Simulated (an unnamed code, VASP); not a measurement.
**W2C: VASP beside the unnamed code**

Wanted: the spread between two codes on one cell, functional and k mesh. The cell is taken from a series of runs on this material, whose earlier steps may have relaxed, scaled, displaced or heated it; both programs get it as it stands.

Main program and level: unnamed code; plane waves, with VASP 6.6.1 beside it; PBE.

**1. Starting point**

The cell holds 3 atoms: 1 C and 2 W. Its edges and angles: a = 2.874 Å, b = 2.982 Å, c = 28.600 Å, α = 90.0°, β = 90.0°, γ = 118.8°. Vacuum lies along c.

Structure file:

```cif
data_structure
_symmetry_space_group_name_H-M 'P 1'
_symmetry_Int_Tables_number 1
_cell_length_a 2.8739
_cell_length_b 2.9823
_cell_length_c 28.6000
_cell_angle_alpha 90.000
_cell_angle_beta 90.000
_cell_angle_gamma 118.805
_cell_volume 214.80
loop_
_atom_site_label
_atom_site_type_symbol
_atom_site_fract_x
_atom_site_fract_y
_atom_site_fract_z
_atom_site_occupancy
C1 C 0.00000 0.00000 0.34965 1
W2 W 0.32580 0.65159 0.39344 1
W3 W 0.67420 0.34841 0.30586 1
```

**2. VASP: zone-centre phonons, PBE**

Second derivatives magnify differences that forces hide, and they need a tight electronic threshold.

Lines of VASP's logs that name or quote its potential files are left out.

INCAR reads:

```
SYSTEM = W2C
PREC = Accurate
ENCUT = 600
EDIFF = 1E-08
NELM = 120
ISMEAR = 1
SIGMA = 0.2
LREAL = .FALSE.
ALGO = Normal
GGA = PE
NBANDS = 14
LASPH = .TRUE.
LORBIT = 11
LWAVE = .FALSE.
LCHARG = .FALSE.
ISIF = 2
LDIPOL = .TRUE.
IDIPOL = 3
DIPOL = 0.5 0.5 0.35
LVHAR = .TRUE.
IBRION = 8
GGA_COMPAT = .FALSE.
NELMDL = -8
KPAR = 2
```

POSCAR reads:

```
W2C
1.0
    2.8739283236      0.0000000000      0.0000000000
   -1.4369641618      2.6133396839      0.0000000000
    0.0000000000      0.0000000000     28.6000000000
C W
1 2
Direct
    0.0000000000      0.0000000000      0.3496503497
    0.3257958609      0.6515917217      0.3934439814
    0.6742041391      0.3484082783      0.3058567180
```

KPOINTS reads:

```
Automatic mesh
0
Gamma
18 18 1
0 0 0
```

The projector-augmented-wave data sets are C and W (PBE family, release 64).

On the command line:

```
$ mpirun -np 2 vasp_std
```

Numbers of over 12 decimals in the logs are rounded to 6 here.

The program printed:

```text
[banner, memory and clock lines left out]
running    2 mpi-ranks, on    1 nodes
 distrk:  each k-point on    1 cores,    2 groups
 distr:  one band on    1 cores,    1 groups

 POSCAR found type information on POSCAR C W
 POSCAR found :  2 types and       3 ions
 LDA part: xc-table for (Slater+PW92), standard interpolation
 POSCAR, INCAR and KPOINTS ok, starting setup
 FFT: planning ... GRIDC
 FFT: planning ... GRID_SOFT
 FFT: planning ... GRID
 WAVECAR not read
 entering main loop
       N       E                     dE             d eps       ncg     rms          rms(c)
DAV:   1     0.105700627537E+03    0.10570E+03   -0.55082E+03  2548   0.911E+02
DAV:   2    -0.223013391689E+02   -0.12800E+03   -0.12147E+03  4450   0.177E+02
DAV:   3    -0.361999046908E+02   -0.13899E+02   -0.13369E+02  3550   0.687E+01
DAV:   4    -0.367132323272E+02   -0.51333E+00   -0.50407E+00  3692   0.154E+01
DAV:   5    -0.367294806322E+02   -0.16248E-01   -0.16231E-01  3744   0.236E+00
DAV:   6    -0.367300769320E+02   -0.59630E-03   -0.59618E-03  3944   0.390E-01
DAV:   7    -0.367300876176E+02   -0.10686E-04   -0.10685E-04  3802   0.434E-02
DAV:   8    -0.367300877913E+02   -0.17370E-06   -0.17418E-06  3986   0.475E-03    0.366E+01
DAV:   9    -0.323035722797E+02    0.44265E+01   -0.19496E+01  3266   0.263E+01    0.129E+01
DAV:  10    -0.320842662961E+02    0.21931E+00   -0.16540E+00  2890   0.942E+00    0.617E+00
DAV:  11    -0.320486278138E+02    0.35638E-01   -0.20092E-01  3502   0.312E+00    0.695E-01
DAV:  12    -0.320410840462E+02    0.75438E-02   -0.26964E-02  3546   0.991E-01    0.233E-01
DAV:  13    -0.320403133145E+02    0.77073E-03   -0.41321E-03  3512   0.436E-01    0.995E-02
DAV:  14    -0.320402593125E+02    0.54002E-04   -0.15349E-04  3600   0.980E-02    0.560E-02
[...]
DAV:  21    -0.320405024504E+02   -0.92851E-05   -0.57548E-07  3358   0.243E-03    0.565E-04
DAV:  22    -0.320405075941E+02   -0.51438E-05   -0.13252E-07  3160   0.900E-04    0.847E-04
DAV:  23    -0.320405106506E+02   -0.30564E-05   -0.81430E-08  2888   0.713E-04    0.894E-05
DAV:  24    -0.320405119257E+02   -0.12751E-05   -0.36421E-08  2892   0.413E-04    0.932E-05
DAV:  25    -0.320405121940E+02   -0.26834E-06   -0.30004E-09  2568   0.171E-04    0.703E-05
DAV:  26    -0.320405123276E+02   -0.13357E-06   -0.29940E-09  2482   0.124E-04    0.985E-06
DAV:  27    -0.320405123556E+02   -0.27985E-07   -0.49285E-10  2372   0.666E-05    0.100E-05
DAV:  28    -0.320405123606E+02   -0.49849E-08   -0.83474E-11  2354   0.313E-05
   1 F= -.32040512E+02 E0= -.32041718E+02  d E =0.361626E-02
 Linear response reoptimize wavefunctions to high precision
DAV:   1    -0.320405123623E+02   -0.17858E-08   -0.36122E-11  2396   0.209E-05
DAV:   2    -0.320405123624E+02   -0.41837E-10    0.10044E-11  2210   0.990E-06
 Linear response DOF=           6
 Linear response progress:
  Degree of freedom:   1/  6
       N       E                     dE             d eps       ncg     rms          rms(c)
RMM:   1    -0.118612231311E+00   -0.11861E+00    0.85202E-02  6247   0.206E+00
RMM:   2    -0.117499946099E+00    0.11123E-02   -0.47717E-03  4072   0.542E-01    0.265E-01
RMM:   3    -0.117848589066E+00   -0.34864E-03   -0.78363E-04  4024   0.175E-01    0.143E-01
RMM:   4    -0.118896574019E+00   -0.10480E-02   -0.72957E-04  3942   0.151E-01    0.217E-02
RMM:   5    -0.118732274247E+00    0.16430E-03   -0.33569E-05  4150   0.403E-02    0.236E-03
RMM:   6    -0.118752272182E+00   -0.19998E-04   -0.19709E-06  4592   0.796E-03    0.112E-03
RMM:   7    -0.118738403040E+00    0.13869E-04    0.67724E-08  4172   0.286E-03    0.441E-04
RMM:   8    -0.118744367328E+00   -0.59643E-05    0.76616E-08  4311   0.107E-03    0.951E-05
RMM:   9    -0.118743632475E+00    0.73485E-06    0.42222E-08  4551   0.324E-04    0.136E-05
RMM:  10    -0.118743702184E+00   -0.69709E-07    0.17989E-08  4791   0.953E-05    0.739E-06
RMM:  11    -0.118743673607E+00    0.28577E-07    0.16404E-08  4604   0.458E-05    0.299E-06
RMM:  12    -0.118743673129E+00    0.47752E-09    0.27974E-09  4769   0.282E-05    0.142E-06
 first order change of Fermi-energy  -0.14327E-03
 force on displaced ion       1 direction 1 : -16.930   0.000   0.000
 Linear response progress:
  Degree of freedom:   2/  6
       N       E                     dE             d eps       ncg     rms          rms(c)
RMM:   1    -0.118192903083E+00   -0.11819E+00    0.10802E-01  6300   0.211E+00
RMM:   2    -0.118149657802E+00    0.43245E-04   -0.52613E-03  4098   0.573E-01    0.280E-01
RMM:   3    -0.118443327842E+00   -0.29367E-03   -0.92600E-04  4029   0.187E-01    0.152E-01
RMM:   4    -0.119651624750E+00   -0.12083E-02   -0.97475E-04  4171   0.170E-01    0.687E-02
RMM:   5    -0.119449457137E+00    0.20217E-03   -0.15660E-04  4167   0.645E-02    0.226E-02
RMM:   6    -0.119296561973E+00    0.15290E-03   -0.19842E-05  3981   0.270E-02    0.282E-03
RMM:   7    -0.119301762393E+00   -0.52004E-05   -0.11604E-06  4581   0.589E-03    0.848E-04
RMM:   8    -0.119299320097E+00    0.24423E-05   -0.71394E-08  4284   0.146E-03    0.326E-04
RMM:   9    -0.119300527460E+00   -0.12074E-05   -0.70154E-08  4718   0.430E-04    0.117E-04
RMM:  10    -0.119300534016E+00   -0.65560E-08    0.24999E-08  4483   0.142E-04    0.345E-05
 first order change of Fermi-energy   0.14751E-02
[...]
RMM:  10    -0.141098097196E+00   -0.18701E-04   -0.14794E-06  4312   0.323E-03    0.446E-04
RMM:  11    -0.141098490159E+00   -0.39296E-06   -0.30872E-07  4559   0.998E-04    0.262E-04
RMM:  12    -0.141095896257E+00    0.25939E-05   -0.94141E-07  4760   0.136E-03    0.160E-04
RMM:  13    -0.141094614009E+00    0.12822E-05   -0.21256E-07  4672   0.553E-04    0.117E-04
RMM:  14    -0.141093513350E+00    0.11007E-05    0.69201E-08  4705   0.376E-04    0.345E-05
RMM:  15    -0.141092578450E+00    0.93490E-06   -0.37619E-08  4661   0.247E-04    0.166E-05
RMM:  16    -0.141092318171E+00    0.26028E-06   -0.25788E-08  4639   0.127E-04    0.149E-05
RMM:  17    -0.141092344679E+00   -0.26508E-07   -0.40633E-09  4691   0.572E-05    0.632E-06
RMM:  18    -0.141092432147E+00   -0.87467E-07    0.51928E-09  4414   0.487E-05    0.118E-05
RMM:  19    -0.141092530664E+00   -0.98517E-07   -0.46251E-09  4418   0.316E-05    0.363E-06
RMM:  20    -0.141092720757E+00   -0.19009E-06    0.55199E-10  4297   0.302E-05    0.198E-06
RMM:  21    -0.141092773084E+00   -0.52327E-07    0.25664E-09  4432   0.220E-05    0.119E-06
RMM:  22    -0.141092806792E+00   -0.33709E-07   -0.69090E-10  4098   0.209E-05    0.325E-07
RMM:  23    -0.141092809187E+00   -0.23952E-08   -0.39577E-09  2943   0.189E-05    0.111E-07
 first order change of Fermi-energy  -0.25029E-01
 force on displaced ion       1 direction 3 :  -0.000   0.920 -17.089
 Linear response progress:
  Degree of freedom:   4/  6
       N       E                     dE             d eps       ncg     rms          rms(c)
RMM:   1    -0.110855025902E+00   -0.11086E+00   -0.98997E-02  8155   0.195E+00
RMM:   2    -0.108653870194E+00    0.22012E-02   -0.35093E-03  7049   0.374E-01    0.205E-01
RMM:   3    -0.107686659771E+00    0.96721E-03   -0.54137E-04  7417   0.130E-01    0.123E-01
RMM:   4    -0.107154796196E+00    0.53186E-03   -0.57381E-04  7290   0.144E-01    0.180E-02
RMM:   5    -0.107180233540E+00   -0.25437E-04   -0.14740E-05  8210   0.201E-02    0.448E-03
RMM:   6    -0.107182183491E+00   -0.19500E-05   -0.21646E-06  8009   0.666E-03    0.360E-03
RMM:   7    -0.107182201569E+00   -0.18078E-07   -0.44634E-07  7780   0.323E-03    0.738E-04
RMM:   8    -0.107179783837E+00    0.24177E-05   -0.36180E-08  8192   0.986E-04    0.151E-04
RMM:   9    -0.107179273992E+00    0.50984E-06    0.72470E-08  8574   0.294E-04    0.629E-05
RMM:  10    -0.107179173172E+00    0.10082E-06   -0.18282E-08  8146   0.128E-04    0.256E-05
RMM:  11    -0.107179185121E+00   -0.11949E-07   -0.19868E-08  8600   0.535E-05    0.794E-06
RMM:  12    -0.107179193337E+00   -0.82165E-08   -0.12225E-08  8200   0.340E-05    0.226E-06
 first order change of Fermi-energy  -0.49658E-03
 force on displaced ion       2 direction 1 :  -8.060   0.023  -0.001
 Linear response progress:
  Degree of freedom:   5/  6
       N       E                     dE             d eps       ncg     rms          rms(c)
RMM:   1    -0.111184283860E+00   -0.11118E+00   -0.99367E-02  4504   0.193E+00
RMM:   2    -0.108990017962E+00    0.21943E-02   -0.36029E-03  3919   0.379E-01    0.209E-01
RMM:   3    -0.108133594277E+00    0.85642E-03   -0.50039E-04  4135   0.125E-01    0.126E-01
RMM:   4    -0.107718353916E+00    0.41524E-03   -0.53461E-04  4109   0.138E-01    0.328E-02
RMM:   5    -0.107688852187E+00    0.29502E-04   -0.54264E-05  4359   0.357E-02    0.175E-02
RMM:   6    -0.107702899545E+00   -0.14047E-04   -0.57830E-06  4195   0.137E-02    0.275E-03
RMM:   7    -0.107705455596E+00   -0.25561E-05   -0.47478E-07  4611   0.324E-03    0.758E-04
RMM:   8    -0.107703779272E+00    0.16763E-05   -0.37600E-08  4379   0.882E-04    0.261E-04
RMM:   9    -0.107702955839E+00    0.82343E-06   -0.15426E-08  4515   0.338E-04    0.763E-05
RMM:  10    -0.107702632313E+00    0.32353E-06   -0.32203E-10  4580   0.144E-04    0.321E-05
RMM:  11    -0.107702621215E+00    0.11098E-07   -0.25582E-09  4501   0.966E-05    0.147E-05
RMM:  12    -0.107702627984E+00   -0.67682E-08   -0.52572E-09  4641   0.697E-05    0.909E-06
 first order change of Fermi-energy  -0.15532E+00
 force on displaced ion       2 direction 2 :  -0.000  -7.183  -0.862
 Linear response progress:
  Degree of freedom:   6/  6
       N       E                     dE             d eps       ncg     rms          rms(c)
RMM:   1    -0.175683182239E+00   -0.17568E+00   -0.38477E-02  6697   0.254E+00
RMM:   2    -0.166942029199E+00    0.87412E-02   -0.10905E-02  4106   0.842E-01    0.670E-01
RMM:   3    -0.227107936364E+00   -0.60166E-01   -0.11949E-01  5389   0.141E+00    0.132E+00
[... 4 lines left out ...]
RMM:   8    -0.147827666125E+00   -0.54741E-04   -0.38419E-06  4351   0.870E-03    0.373E-03
RMM:   9    -0.147856684594E+00   -0.29018E-04   -0.14319E-06  4372   0.409E-03    0.169E-03
RMM:  10    -0.147890688528E+00   -0.34004E-04   -0.15860E-06  4439   0.333E-03    0.754E-04
RMM:  11    -0.147899589248E+00   -0.89007E-05   -0.16620E-06  4699   0.223E-03    0.491E-04
RMM:  12    -0.147905483986E+00   -0.58947E-05   -0.47444E-07  4697   0.165E-03    0.260E-04
RMM:  13    -0.147901235477E+00    0.42485E-05   -0.39275E-08  4812   0.115E-03    0.127E-04
RMM:  14    -0.147899238852E+00    0.19966E-05    0.14059E-07  4699   0.465E-04    0.815E-05
RMM:  15    -0.147897785364E+00    0.14535E-05   -0.93295E-08  4705   0.417E-04    0.305E-05
RMM:  16    -0.147897090692E+00    0.69467E-06    0.10979E-07  4631   0.186E-04    0.152E-05
RMM:  17    -0.147897306821E+00   -0.21613E-06    0.17679E-08  4623   0.818E-05    0.107E-05
RMM:  18    -0.147897577279E+00   -0.27046E-06    0.83348E-09  4515   0.653E-05    0.103E-05
RMM:  19    -0.147897853048E+00   -0.27577E-06   -0.86603E-09  4681   0.449E-05    0.918E-06
RMM:  20    -0.147898279012E+00   -0.42596E-06    0.57493E-09  4479   0.370E-05    0.439E-06
RMM:  21    -0.147898395420E+00   -0.11641E-06   -0.31765E-10  4662   0.247E-05    0.127E-06
RMM:  22    -0.147898485091E+00   -0.89671E-07   -0.23556E-09  4132   0.247E-05    0.770E-07
RMM:  23    -0.147898485940E+00   -0.84916E-09   -0.20194E-09  3882   0.207E-05    0.267E-07
 first order change of Fermi-energy  -0.37544E+00
 force on displaced ion       2 direction 3 :   0.000  -0.850 -14.597
 Linear response finished
```

OUTCAR, selected parts (step 2):

```text
ion  position               nearest neighbor table
   1  0.000  0.000  0.350-   3 2.11   2 2.11   3 2.11   2 2.11   3 2.11   2 2.11
   2  0.326  0.652  0.393-   1 2.11   1 2.11   1 2.11   3 2.99   3 2.99   3 3.10
   3  0.674  0.348  0.306-   1 2.11   1 2.11   1 2.11   2 2.99   2 2.99   2 3.10

  LATTYP: Found a base centered orthorhombic cell.
 ALAT       =     2.8739283236
 B/A-ratio  =     1.8186533481
 C/A-ratio  =     9.9515355916

 Subroutine GETGRP returns: Found  4 space group operations
 (whereof  2 operations were pure point group operations)

The static configuration has the point symmetry C_1h.
 The point group associated with its full space group is C_2h.

 Found     91 irreducible k-points:

   k-points           NKPTS =     91   k-points in BZ     NKDIM =     91   number of bands    NBANDS=     14

   dimension x,y,z NGX =    24 NGY =   24 NGZ =  240
   dimension x,y,z NGXF=    48 NGYF=   48 NGZF=  480

   ENCUT  =  600.0 eV  44.10 Ry    6.64 a.u.   5.74  5.96 57.12*2*pi/ulx,y,z

   NELECT =      16.0000    total number of electrons

 k-points in reciprocal lattice and weights: Automatic mesh
   0.00000000  0.00000000  0.00000000       0.003
   0.05555556  0.00000000  0.00000000       0.012
   0.11111111  0.00000000  0.00000000       0.012
   0.16666667 -0.00000000  0.00000000       0.012
   0.22222222 -0.00000000  0.00000000       0.012
   0.27777778 -0.00000000  0.00000000       0.012
   0.33333333  0.00000000  0.00000000       0.012
   0.38888889 -0.00000000  0.00000000       0.012
   0.44444444 -0.00000000  0.00000000       0.012
[...]
0.11111111  0.44444444  0.00000000       0.006
   0.00000000  0.50000000  0.00000000       0.003

 dipolmoment           0.000000      0.000000     -0.000000 electrons x Angstroem

 average (electrostatic) potential at core
       1 -58.5711       2 -48.9173       3 -48.9173

  Total        0.4426823     -3.5416757     -0.1194619      0.0000000     -0.0166668      0.0000000
  in kB        3.3019078    -26.4168816     -0.8910500      0.0000000     -0.1243157      0.0000000
  external PRESSURE =      -8.0020079 kB  Pullay stress =       0.0000000 kB

  energy-cutoff  :      600.00
  volume of cell :      214.80
      direct lattice vectors                 reciprocal lattice vectors
     2.873928324  0.000000000  0.000000000     0.347955790  0.191326066  0.000000000
    -1.436964162  2.613339684  0.000000000     0.000000000  0.382652131  0.000000000
     0.000000000  0.000000000 28.600000000     0.000000000  0.000000000  0.034965035

 POSITION                                       TOTAL-FORCE (eV/Angst)
 -----------------------------------------------------------------------------------
      0.00000      0.00000     10.00000         0.000000      0.000000      0.000000
      0.00000      1.70283     11.25250        -0.000000     -0.006623     -0.038374
      1.43696      0.91051      8.74750         0.000000      0.006623      0.038374
 -----------------------------------------------------------------------------------
    total drift:                                0.000000      0.000000     -0.000002

 Eigenvectors and eigenvalues of the dynamical matrix
 ----------------------------------------------------

   1 f  =   19.607339 THz   123.196546 2PiTHz  654.030436 cm-1    81.089403 meV
             X         Y         Z           dx          dy          dz
      0.000000  0.000000 10.000000    -0.000000   -0.533096    0.813380
      0.000000  1.702831 11.252498     0.000000    0.068109   -0.149907
      1.436964  0.910509  8.747502     0.000000    0.068109   -0.149907

   2 f  =   18.861316 THz   118.509144 2PiTHz  629.145781 cm-1    78.004100 meV
             X         Y         Z           dx          dy          dz
      0.000000  0.000000 10.000000    -0.984062   -0.000000   -0.000000
      0.000000  1.702831 11.252498     0.125742    0.000000    0.000000
      1.436964  0.910509  8.747502     0.125742    0.000000    0.000000

   3 f  =   18.493832 THz   116.200176 2PiTHz  616.887849 cm-1    76.484311 meV
             X         Y         Z           dx          dy          dz
      0.000000  0.000000 10.000000     0.000000   -0.827140   -0.522963
      0.000000  1.702831 11.252498    -0.000000    0.105720    0.099989
      1.436964  0.910509  8.747502     0.000000    0.105720    0.099989

   4 f  =    4.208146 THz    26.440561 2PiTHz  140.368638 cm-1    17.403485 meV
             X         Y         Z           dx          dy          dz
      0.000000  0.000000 10.000000     0.000000   -0.000000   -0.000000
      0.000000  1.702831 11.252498    -0.000000    0.199907    0.678260
      1.436964  0.910509  8.747502     0.000000   -0.199907   -0.678260

   5 f  =    3.190613 THz    20.047214 2PiTHz  106.427402 cm-1    13.195310 meV
             X         Y         Z           dx          dy          dz
      0.000000  0.000000 10.000000     0.000000   -0.000000    0.000000
      0.000000  1.702831 11.252498    -0.707107    0.000000   -0.000000
      1.436964  0.910509  8.747502     0.707107    0.000000    0.000000

   6 f  =    2.651877 THz    16.662237 2PiTHz   88.457109 cm-1    10.967279 meV
             X         Y         Z           dx          dy          dz
      0.000000  0.000000 10.000000    -0.000000   -0.000000    0.000000
      0.000000  1.702831 11.252498    -0.000000   -0.678260    0.199907
      1.436964  0.910509  8.747502     0.000000    0.678260   -0.199907

   7 f/i=    0.000063 THz     0.000395 2PiTHz    0.002098 cm-1     0.000260 meV
             X         Y         Z           dx          dy          dz
      0.000000  0.000000 10.000000    -0.000000   -0.177850    0.000074
      0.000000  1.702831 11.252498    -0.000000   -0.695834    0.000290
      1.436964  0.910509  8.747502    -0.000000   -0.695834    0.000290

   8 f/i=    0.000544 THz     0.003416 2PiTHz    0.018136 cm-1     0.002249 meV
             X         Y         Z           dx          dy          dz
      0.000000  0.000000 10.000000     0.177825   -0.000000    0.000000
      0.000000  1.702831 11.252498     0.695837   -0.000000    0.000000
      1.436964  0.910509  8.747502     0.695837   -0.000000    0.000000

   9 f/i=    1.521576 THz     9.560343 2PiTHz   50.754309 cm-1     6.292730 meV
             X         Y         Z           dx          dy          dz
      0.000000  0.000000 10.000000    -0.000000    0.004156    0.254800
      0.000000  1.702831 11.252498    -0.000000   -0.000232    0.683762
      1.436964  0.910509  8.747502    -0.000000   -0.000232    0.683762

 ELASTIC MODULI CONTR FROM IONIC RELAXATION (kBar)
 Direction    XX          YY          ZZ          XY          YZ          ZX
 --------------------------------------------------------------------------------
 XX       -1146.3180   -712.6678   -491.9187      0.0000     30.3260     -0.0000
 YY        -712.6678   -606.0414   -424.0190     -0.0000    -70.7733      0.0000
 ZZ        -491.9187   -424.0190   -296.8121     -0.0000    -51.9855      0.0000
 XY           0.0000     -0.0000     -0.0000    -14.5245     -0.0000     44.9847
 YZ          30.3260    -70.7733    -51.9855     -0.0000    -50.0922      0.0000
 ZX          -0.0000      0.0000      0.0000     44.9847      0.0000   -139.3250
 --------------------------------------------------------------------------------

 vacuum level on the upper side and lower side of the slab         2.401         2.401
```

Energies printed during the response cycles are not total energies of the cell. The data set W keeps the semicore shell frozen, which is cheaper and a little less accurate.

**Correction: the dipole correction in a response run**

The input of VASP's phonon run in step 2 combines linear response (IBRION = 8) with the dipole correction (LDIPOL). VASP doesn't warn of that, but in this version the combination can spoil the modes that move atoms along the normal. The modes show it: a free slab can be moved in any direction at no cost, so three of them must be zero, yet only two lie within 10 cm⁻¹ of zero.

The rerun leaves the dipole correction out. Changes to INCAR:

```diff
-LDIPOL = .TRUE.
-IDIPOL = 3
-DIPOL = 0.5 0.5 0.35
-LVHAR = .TRUE.
-KPAR = 2
+KPAR = 8
```

KPAR shares the k points among the ranks. Before and after:

| run | LDIPOL |
| --- | --- |
| first run | on |
| rerun | off |
| finite displacements | on |

The modes in cm⁻¹, with imaginary ones negative and each column sorted, so that a row need not be the same vibration throughout:

| no. | first run | rerun | finite displacements |
| --- | --- | --- | --- |
| 1 | -50.8 | 0.0 | -0.1 |
| 2 | 0.0 | 0.0 | 0.0 |
| 3 | 0.0 | 0.0 | 0.0 |
| 4 | 88.5 | 88.5 | 88.5 |
| 5 | 106.4 | 106.4 | 106.4 |
| 6 | 140.4 | 140.4 | 140.6 |
| 7 | 616.9 | 624.4 | 624.1 |
| 8 | 629.1 | 629.1 | 629.1 |
| 9 | 654.0 | 705.1 | 705.0 |

Finite displacements (IBRION = 6) are an independent check, and do work with the dipole correction. Row by row, the rerun and that check differ by at most 0.3 cm⁻¹. The first run was on 2 MPI ranks of Intel Xeon Platinum 8375C at 2.90GHz (Ice Lake), shared host. The new runs used another build of VASP 6.6.1, on 8 MPI ranks of AMD EPYC (Zen 3) in a virtual machine, shared host.

Row by row, the first run and the rerun differ most at no. 1 (-50.8 against 0.0 cm⁻¹) and no. 9 (654.0 against 705.1 cm⁻¹). The new values replace the first ones. The other numbers above are still those of the first settings.

(Continued in part 2 of 2.)

[Lines on the potential files, build, host, timing and source positions are cut from VASP's logs without a mark.]

[Logs are printed without paths, hosts, clocks, repeated set-up lines and the standing remarks that a program may print on its own settings, such as how far it seeks lower states.]

[Hosts, paths, dates, database ids (printed as entryN), source tags and the programs' standing remarks are cut or masked in the printed files.]

[VASP runs that did not converge can be left out without a line of their own.]
